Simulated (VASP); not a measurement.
Crystal: MgO.

```
Mg O
1.0
     2.84988    0.00000    0.00000
    -1.42494    2.46807    0.00000
     0.00000    0.00000    2.71988
Mg O
1 1
Direct
  0.00000 0.00000 0.00000
  0.33333 0.66667 0.50000
```

This cell differs from its parent crystal: strain -0.030 along x and y, +0.015 along z.

Base run:

```yaml
Program: VASP 6.6.1
Functional: LDA
Potentials_or_basis: VASP PAW LDA potentials, release 64 (Mg_sv, O)
Cutoff: 600 eV
k_mesh: 9 × 9 × 8
Occupations: gaussian, width 0.05 eV
Spin: no spin polarisation
```

Its results: band gap on the k mesh 3.11 eV, indirect (least direct gap 3.55 eV); pressure -4.0 GPa.

Question: The run is repeated on the same cell with these changes: potentials or basis from VASP PAW LDA potentials, release 64 (Mg_sv, O) to VASP PAW LDA potentials, release 64 (Mg, O); cutoff from 600 eV to 520 eV; further incar settings from ALGO = Normal; EDIFF = 1e-06; NBANDS = 15 to ALGO = Normal; EDIFF = 1e-06; NBANDS = 11; valence electrons from 16 to 8. What comes out?

Answer: Band gap on the k mesh 3.08 eV, indirect (least direct gap 3.53 eV); pressure -5.8 GPa.

Caveats: the cutoff is under 1.25 times the usual one of these potentials, so pressure, stress and relaxed cells hold a basis-set (Pulay) error (some runs).

A k mesh can miss the band edges.

Checking the settings:

A setting needs another look in one of the VASP runs behind these results (MgO, LDA, 9×9×8 mesh, Mg_sv). ENCUT = 600 eV leaves little margin over the default cutoff (ENMAX) of the Mg_sv potential. An incomplete basis shows most in the stress, where it acts as a false pressure (Pulay stress), and so also in a relaxed cell. The usual choice for stresses is about 1.3 times the largest ENMAX.

The run was repeated with this line in the INCAR, all else as before:

```
ENCUT = 650
```

|  | first run | second run |
| --- | --- | --- |
| pressure (GPa) | -4.02 | -4.37 |
| gap on the k mesh (eV) | 3.11 | 3.11 |

With the change the pressure falls by 0.35 GPa. As far as this setting goes, the second run's values are the better ones. The other settings and the input cell are as before, and weren't tested.

Both runs used VASP 6.6.1, the later one in a build with local bug fixes that don't change this comparison. The second took 16 s on one core of an Intel Xeon Platinum 8375C, on a shared host.

The runs were launched with `mpirun -np 1 vasp_std > vasp.out`.
